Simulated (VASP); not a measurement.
The system is CaAl4O.

```
CELL_PARAMETERS angstrom
0.00000 3.67448 3.67448
3.67448 0.00000 3.67448
3.67448 3.67448 0.00000
ATOMIC_POSITIONS crystal
Ca 0.00000 0.00000 0.00000
Al 0.87066 0.37645 0.37645
Al 0.37645 0.37645 0.37645
Al 0.37645 0.87066 0.37645
Al 0.37645 0.37645 0.87066
O 0.75000 0.75000 0.75000
```

- Program: VASP 6.6.1
- Task: relaxation of cell and atoms
- Functional: PBE
- Potentials or basis: VASP PAW PBE potentials, release 64 (Ca_sv, Al, O)
- Cutoff: 600 eV
- k mesh: 4 × 4 × 4
- Occupations: gaussian, width 0.1 eV
- Spin: no spin polarisation

At the start: pressure 11.9 GPa; volume 16.54 Å³/atom.

**Question.** Where does the relaxation end?

**Answer.** Over 5 steps the energy falls by 90.2 meV/atom and the volume is 19.16 Å³/atom (+15.9 %); space group F-43m (No. 216, to 0.05 Å).

The path:
| step | energy change (eV) | largest force (eV/Å) | pressure (GPa) | volume (Å³) |
| --- | --- | --- | --- | --- |
| 1 | 0.0000 | 0.7440 | 11.86 | 99.22 |
| 2 | -0.5233 | 0.1529 | -1.48 | 117.87 |
| 3 | -0.5406 | 0.0575 | 0.13 | 114.52 |
| 4 | -0.5405 | 0.0676 | -0.03 | 114.85 |
| 5 | -0.5409 | 0.0184 | -0.10 | 114.99 |

Final structure:
```
Ca Al O
1.0
     0.00000    3.85960    3.85960
     3.85960    0.00000    3.85960
     3.85960    3.85960    0.00000
Ca Al O
1 4 1
Direct
  0.00000 0.00000 0.00000
  0.87726 0.37425 0.37425
  0.37425 0.37425 0.37425
  0.37425 0.87726 0.37425
  0.37425 0.37425 0.87726
  0.75000 0.75000 0.75000
```

Caveat: the k points lie up to 0.35 Å⁻¹ apart in the final cell; the volume moved by over 15 % at a fixed basis, so the end points are rough.

Time and hardware: the PBE cell relaxation behind this (6 atoms in its input) took 47 s on one MPI rank of Intel Xeon 6975P-C (Granite Rapids). The command was `mpirun -np 1 vasp_std > vasp.out`. The host was shared with other jobs.

Checking the settings:

The output of the VASP run above holds a warning:

```
Your highest band is occupied at some k-points! Unless you are
performing a calculation for an insulator or semiconductor, without
unoccupied bands, you have included TOO FEW BANDS!! Please increase
the parameter NBANDS in file INCAR to ensure that the highest band
is unoccupied at all k-points. It is always recommended to include
a few unoccupied bands to accelerate the convergence of
molecular-dynamics runs (even for insulators or semiconductors),
since the presence of unoccupied bands improves wavefunction
prediction and helps to suppress 'band-crossings'.
```

With 18 bands the highest one wasn't always empty. A run without an empty band can't tell whether further states should be occupied, and if they should, its results are off.

So the calculation was run again with this line in the INCAR, and nothing else changed:

```
NBANDS = 26
```

The warning no longer appears.

|  | first run | second run |
| --- | --- | --- |
| relaxed volume per atom (Å³) | 19.16 | 19.17 |

Here the values hardly move, which could only be known by checking.

Both runs used VASP 6.6.1, the later one in a build with local bug fixes. The second took 61 s on one core of an Intel Xeon 6975P-C, on a shared host.
